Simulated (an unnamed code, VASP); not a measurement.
# Cross-check of ZrSeS between VASP and the unnamed code, part 2 of 2

One calculation is typed for both programs; each brings its own data sets. How far apart do they land? The cell is taken from a series of runs on this material, whose earlier steps may have relaxed, scaled, displaced or heated it; both programs get it as it stands.

VASP 6.6.1 and the unnamed code.

So far: Starting point; VASP: zone-centre phonons, PBEsol.

**3. The unnamed code: zone-centre phonons, PBEsol**

Level of this step: the unnamed code beside VASP: Kohn-Sham DFT, plane waves, PBEsol (unnamed code).

The unnamed code runs on its PAW soft_1 files.

The same cell, functional and mesh now go to the unnamed code, which takes its cutoff from its data sets.

Contents of input.yaml:

```yaml
crystal:
  lattice:
    - [3.832747517, 0.0, 0.0]
    - [-1.9163737585, 3.1915929962, 0.0]
    - [0.0, 0.0, 30.0]
  atoms:
    - { symbol: Zr, position: [-0.0009013048, -0.0018026096, 0.3350157876] }
    - { symbol: S, position: [0.3367757778, 0.6735515556, 0.3800501952] }
    - { symbol: Se, position: [0.664125527, 0.3282510539, 0.2816006839] }
  periodic: [true, true, false]
kpoints:
  mp_grid: { grid: [12, 12, 1] }
hamiltonian:
  xc: pbesol
  pseudopotentials: { kind: paw, paw: { folder: soft_1 }, xc_functional: pbe }
scf:
  occupations: { method: fixed }
output:
  eigenvalues: true
phonons:
  method: dfpt
```

Run with:

```bash
dft run input.yaml --threads 4 --pin off --max-ram 16384MiB --backend cpu --events-out ev --progress --plain --runs-dir out
```

Numbers of over 12 decimals in the logs are rounded to 6 here.

The log of the run:

```text
zone centre: on kpoints.mp_grid the ground state, and the responses unless they are solved on pairs of k-points, stand on 43 of the mesh's 144 k-points, reduced under 2 symmetry operations, with k and −k counted as one. Each operation leaves every solved displacement unchanged or reverses it
Engine: dft, aarch64-unknown-linux-gnu
Pseudopotentials: kind: paw
Pseudopotential: Zr, paw, valence charge 12, recommended cutoff 420 eV (normal), soft_1/Zr.paw
Pseudopotential: S, paw, valence charge 6, recommended cutoff 420 eV (normal), soft_1/S.paw
Pseudopotential: Se, paw, valence charge 16, recommended cutoff 420 eV (normal), soft_1/Se.paw
Functional definition: PBEsol
  exchange = pbesol_x
  correlation = pbesol_c
Crystal: 3 atoms, lattice volume = 366.977 Å³
Basis set: ecut = 420 eV, 7189 PW (Γ), exchange–correlation on 54×54×432 points (8 copies of the dense FFT grid, shifted against one another)
Bands: 21, of which v1, the nominal top of the filled ones, is band 17 counted from 1 (16 counted from 0)
Symmetry: 2 space group operations
k-points: 43 of 144 (time reversal used)
Non-local potential: Zr, projectors of the file, l = 0: 3, l = 1: 2, l = 2: 2, l = 3: 1
Non-local potential: S, projectors of the file, l = 0: 2, l = 1: 2, l = 2: 1
Non-local potential: Se, projectors of the file, l = 0: 2, l = 1: 2, l = 2: 3, l = 3: 1
PAW form: soft (Blöchl's): semilocal exchange-correlation on the pseudo side does not see the compensation charge
PAW frozen core: Zr, regenerated for the run's functional, and the local potential with it (the file was generated under x = pbe(κ = 0.804, μ = 0.219515), c = pbe(β = 0.066725))
PAW frozen core: S, regenerated for the run's functional, and the local potential with it (the file was generated under x = pbe(κ = 0.804, μ = 0.219515), c = pbe(β = 0.066725))
PAW frozen core: Se, regenerated for the run's functional, and the local potential with it (the file was generated under x = pbe(κ = 0.804, μ = 0.219515), c = pbe(β = 0.066725))
PAW one-centre angular grid: Zr, 590 points (default); XC on 64 Gauss nodes
PAW one-centre angular grid: S, 110 points (default); XC on 64 Gauss nodes
PAW one-centre angular grid: Se, 590 points (default); XC on 64 Gauss nodes
Initial density: superposition of atomic densities (neutral atoms: chi_scale 0, normalization atom)
Initial wavefunctions: pseudopotential atomic-orbital guess
Functional: x = pbesol(κ = 0.804, μ = 0.123457), c = pbesol(β = 0.046)
SCF iter   1: F=—  HF=-10442.746709 eV  |F-HF|=—  |Δ(HF+E_count)|=         —  Δρ=1.94e-2  dr2=2.22e0  ethr=3.10e-3  ⟨swp⟩=6.9  Hψ=5046  notcnv=0  defer=82
preconditioner: auto → none  [insulator: Δε(μ)=1.403 eV  Ē_g=8.197 eV  n_scr=16 (ndim 8)  ℏωp=7.8 eV  f_vac=0.767  ε∞_Penn≈1.9]
SCF iter   2: F=—  HF=-10442.185242 eV  |F-HF|=—  |Δ(HF+E_count)|=   5.61e-1  Δρ=1.02e-2  dr2=6.53e-1  ethr=3.10e-3  ⟨swp⟩=4.6  Hψ=2579  notcnv=0  defer=78
SCF iter   3: F=—  HF=-10442.118491 eV  |F-HF|=—  |Δ(HF+E_count)|=   6.68e-2  Δρ=5.91e-3  dr2=3.35e-1  ethr=1.92e-3  ⟨swp⟩=4.4  Hψ=1830  notcnv=0  defer=86
SCF iter   4: F=—  HF=-10442.071445 eV  |F-HF|=—  |Δ(HF+E_count)|=   4.70e-2  Δρ=3.03e-3  dr2=8.07e-2  ethr=9.85e-4  ⟨swp⟩=2.8  Hψ=1437  notcnv=0  defer=86
SCF iter   5: F=—  HF=-10442.081657 eV  |F-HF|=—  |Δ(HF+E_count)|=   1.02e-2  Δρ=2.44e-3  dr2=1.78e-1  ethr=2.37e-4  ⟨swp⟩=4.1  Hψ=1672  notcnv=0  defer=86
SCF iter   6: F=—  HF=-10442.068244 eV  |F-HF|=—  |Δ(HF+E_count)|=   1.34e-2  Δρ=1.35e-3  dr2=5.21e-2  ethr=2.37e-4  ⟨swp⟩=2.4  Hψ=1268  notcnv=0  defer=85
SCF iter   7: F=—  HF=-10442.062988 eV  |F-HF|=—  |Δ(HF+E_count)|=   5.26e-3  Δρ=3.88e-4  dr2=3.78e-3  ethr=1.53e-4  ⟨swp⟩=2.8  Hψ=1275  notcnv=0  defer=85
SCF iter   8: F=—  HF=-10442.062809 eV  |F-HF|=—  |Δ(HF+E_count)|=   1.79e-4  Δρ=9.06e-5  dr2=4.75e-5  ethr=1.11e-5  ⟨swp⟩=3.2  Hψ=1658  notcnv=0  defer=86
SCF iter   9: F=—  HF=-10442.062814 eV  |F-HF|=—  |Δ(HF+E_count)|=   5.26e-6  Δρ=4.76e-5  dr2=2.33e-5  ethr=1.40e-7  ⟨swp⟩=3.7  Hψ=2048  notcnv=0  defer=86
SCF iter  10: F=—  HF=-10442.062814 eV  |F-HF|=—  |Δ(HF+E_count)|=   3.71e-7  Δρ=2.31e-5  dr2=5.96e-6  ethr=6.86e-8  ⟨swp⟩=2.5  Hψ=1289  notcnv=0  defer=85
SCF iter  11: F=—  HF=-10442.062808 eV  |F-HF|=—  |Δ(HF+E_count)|=   5.22e-6  Δρ=9.00e-6  dr2=9.81e-7  ethr=1.75e-8  ⟨swp⟩=2.7  Hψ=1328  notcnv=0  defer=82
SCF iter  12: F=—  HF=-10442.062885 eV  |F-HF|=—  |Δ(HF+E_count)|=   7.69e-5  Δρ=1.12e-6  dr2=8.74e-9  ethr=2.88e-9  ⟨swp⟩=3.0  Hψ=1509  notcnv=0  defer=83
SCF iter  13: F=—  HF=-10442.062885 eV  |F-HF|=—  |Δ(HF+E_count)|=   1.50e-9  Δρ=3.83e-7  dr2=3.06e-10  ethr=2.57e-11  ⟨swp⟩=3.8  Hψ=2020  notcnv=0  defer=82
SCF iter  14: F=—  HF=-10442.062885 eV  |F-HF|=—  |Δ(HF+E_count)|=  1.93e-10  Δρ=1.99e-7  dr2=5.62e-10  ethr=1.00e-12  ⟨swp⟩=20.8  Hψ=9070  notcnv=0
SCF iter  15: F=—  HF=-10442.062885 eV  |F-HF|=—  |Δ(HF+E_count)|=  2.91e-11  Δρ=1.40e-7  dr2=3.52e-10  ethr=1.00e-12  ⟨swp⟩=2.0  Hψ=1371  notcnv=0
SCF iter  16: F=-10442.062885 eV  HF=-10442.062885 eV  |F-HF|=4.18e-11  |Δ(HF+E_count)|=  6.18e-11  Δρ=4.10e-8  dr2=2.35e-11  ethr=1.00e-12  ⟨swp⟩=8.9  Hψ=5866  notcnv=0
SCF 1 converged in 16 iterations: F = -10442.062885 eV  dr2 = 2.35e-11
  greatest PAW one-centre occupation: 1.000 electrons in one spin orbital (limit 2), on the Se atom at site 2 (counted from 0), in its partial waves of l = 2
DFPT response loops at Γ: preconditioner auto → none (the input reference at scf.mixing.eps_inf says where Resta's filter doesn't serve); β = 0.50; Broyden in place of MSR1
SCF converged after 16 iterations
Free energy (F): -10442.062885 eV
Harris-Foulkes:  -10442.062885 eV  (|F-HF|=4.18e-11)
Internal energy: -10442.062885 eV  (E = F + TS)
E sigma→0 (E₀):  -10442.062885 eV
Fermi energy:    -5.842160 eV
--- Per-component energies (eV) ---
  E_band       = -1005.189760
  E_kinetic    = 531.045672
  E_local      = -55597.406493  (includes V_loc(G=0)·N_el)
  E_nonlocal   = -243.816639
  E_hartree    = 27476.895796
  E_xc         = -326.176502
  E_vxc        = -355.074809  (∫ρ·V_xc dr)
  E_paw        = -5587.884365  (= ΣΔE_a)
  E_vpaw       = -293.728416  (= ΣTr[D̂ρ^β])
  E_aug_tail   = -0.000399  (compensation charges beyond the density's cutoff)
  E_ewald      = 23304.043923
  E_core_change = 1.236122  (= ΣΔE_core)
  E_smearing   = -0.000000  (= −TS)
  E_closure    = -0.000000  (closes the sum)
  Σ components = -10442.062885   (vs F -10442.062885, Δ=0.00e0)
--- Band table (eV; the first three rows and the last of 43) ---
  k-point 0: bands = [... 13 lower, -8.7574, -6.9577, -6.0420, -5.8422, -4.8340, -4.5765, -3.7745, -1.0782]
  k-point 1: bands = [... 13 lower, -8.9230, -6.8016, -6.3509, -6.3042, -4.5361, -4.5235, -3.6443, -1.4668]
  k-point 2: bands = [... 13 lower, -8.8373, -7.3872, -6.7233, -6.4946, -4.5996, -4.0289, -3.4085, -1.8829]
  k-point 42: bands = [... 13 lower, -8.7386, -8.2553, -7.9586, -7.2094, -4.1135, -3.5226, -3.2496, -1.6083]
--- Phonons (Γ-DFPT): 9 representative perturbations + reference, on 43 of 144 k-points (Σ response iterations 43) ---
  k mesh reduced under 2 symmetry operations, with k and −k counted as one. Each operation leaves every solved displacement unchanged or reverses it
  ASR residual: 6.812e-5 → 0.000e0 eV/Å²; symmetrization residual: 5.871e-6 eV/Å²
  ASR residual per site (eV/Å²): 6.81e-5 5.97e-5 6.63e-5
  Γ frequencies (cm⁻¹): 0.00 0.00 0.00 110.18 117.10 217.51 219.62 221.17 305.71
  non-analytic LO–TO correction: not included (Born effective charges unavailable; polar crystals: no LO–TO splitting at Γ)
```

The job ended after 2.1 min (4 threads of Arm Neoverse V1, shared host; peak memory 1.6 GiB).

**4. Comparison**

Known differences besides the potentials themselves: fixed occupations in the unnamed code, narrow Gaussian smearing in VASP; the unnamed code cuts the interaction across the vacuum, VASP repeats the sheet with a dipole correction (LDIPOL); the data sets hold 34 valence electrons in the unnamed code (on its PAW soft_1 files) and 24 in VASP; the cutoff is 420 eV in the unnamed code and 500 eV in VASP; the unnamed code makes its cores anew for this functional, VASP keeps those of its PBE data sets. Total energies have different zeros and are not compared.

Compared:

| quantity | unnamed code | VASP | difference |
| --- | --- | --- | --- |
| frequency 1 of the sorted lists (cm⁻¹) | 0.0 | -199.0 | +199.0 |

That frequency is where the two lists differ most. Here are all the zone-centre modes by rising frequency (cm⁻¹; imaginary ones negative). Three are rigid translations and should lie at zero:

| program | modes |
| --- | --- |
| unnamed code | 0.0, 0.0, 0.0, 110.2, 117.1, 217.5, 219.6, 221.2, 305.7 |
| VASP | -199.0, -0.3, -0.2, 111.2, 119.4, 218.1, 220.2, 234.9, 356.7 |

Not compared: the zone-centre modes one by one (VASP has an acoustic mode far from zero). Where the cell holds vacuum, a pressure given here is an average over it and none of the material.

**5. Summary of results**

| Property | Result |
| --- | --- |
| difference in frequency 1 of the sorted lists (zone-centre phonons, PBEsol) | 199 cm⁻¹ |

**Reading.** The difference in frequency 1 of the sorted lists is 199 cm⁻¹ (zone-centre phonons, PBEsol). The data sets hold unlike numbers of valence electrons (34 in the unnamed code and 24 in VASP), so part of the differences may come from the potentials. What causes the difference of the zone-centre phonons, PBEsol pair stays open here. How closely two codes agree says nothing of how well the functional describes the real material.

**A fault in the set-up: the dipole correction in a response run**

The run discussed here is shown in an earlier part, not in this one.

The input of VASP's phonon run of ZrSeS at PBEsol combines linear response (IBRION = 8) with the dipole correction (LDIPOL). VASP doesn't warn of that, but in this version the combination can spoil the modes that move atoms along the normal. The modes show it: a free slab can be moved in any direction at no cost, so three of them must be zero, yet only two lie within 10 cm⁻¹ of zero.

The rerun leaves the dipole correction out. Changes to INCAR:

```diff
-LDIPOL = .TRUE.
-IDIPOL = 3
-DIPOL = 0.5 0.5 0.332
-LVHAR = .TRUE.
-KPAR = 2
+KPAR = 16
```

KPAR shares the k points among the ranks. Before and after:

| run | LDIPOL |
| --- | --- |
| first run | on |
| rerun | off |
| finite displacements | on |

The modes in cm⁻¹, with imaginary ones negative and each column sorted, so that a row need not be the same vibration throughout:

| no. | first run | rerun | finite displacements | unnamed code, unchanged |
| --- | --- | --- | --- | --- |
| 1 | -199.0 | -0.1 | -0.1 | 0.0 |
| 2 | -0.3 | 0.0 | -0.1 | 0.0 |
| 3 | -0.2 | 0.0 | 0.0 | 0.0 |
| 4 | 111.2 | 111.0 | 111.1 | 110.2 |
| 5 | 119.4 | 117.9 | 118.0 | 117.1 |
| 6 | 218.1 | 218.1 | 218.1 | 217.5 |
| 7 | 220.2 | 220.2 | 220.2 | 219.6 |
| 8 | 234.9 | 221.6 | 221.7 | 221.2 |
| 9 | 356.7 | 305.6 | 306.2 | 305.7 |

Finite displacements (IBRION = 6) are an independent check, and do work with the dipole correction. Row by row, the rerun and that check differ by at most 0.7 cm⁻¹. Differences are taken before rounding. The first run was on 2 MPI ranks of AMD EPYC 9R45 (Zen 5), shared host. The new runs used another build of VASP 6.6.1, on 16 MPI ranks of AMD EPYC (Zen 4) in a virtual machine, shared host.

Row by row, the first run and the rerun differ most at no. 1 (-199.0 against -0.1 cm⁻¹), no. 8 (234.9 against 221.6 cm⁻¹) and no. 9 (356.7 against 305.6 cm⁻¹). Row by row, the rerun and the unnamed code differ by at most 0.9 cm⁻¹. The new values replace the first ones. The other numbers above are still those of the first settings.

[Lines on the potential files, build, host, timing and source positions are cut from VASP's logs without a mark.]

[Logs are printed without paths, hosts, clocks, repeated set-up lines and the standing remarks that a program may print on its own settings, such as how far it seeks lower states.]

[Hosts, paths, dates, database ids (printed as entryN), source tags and the programs' standing remarks are cut or masked in the printed files.]

[VASP runs that did not converge can be left out without a line of their own.]
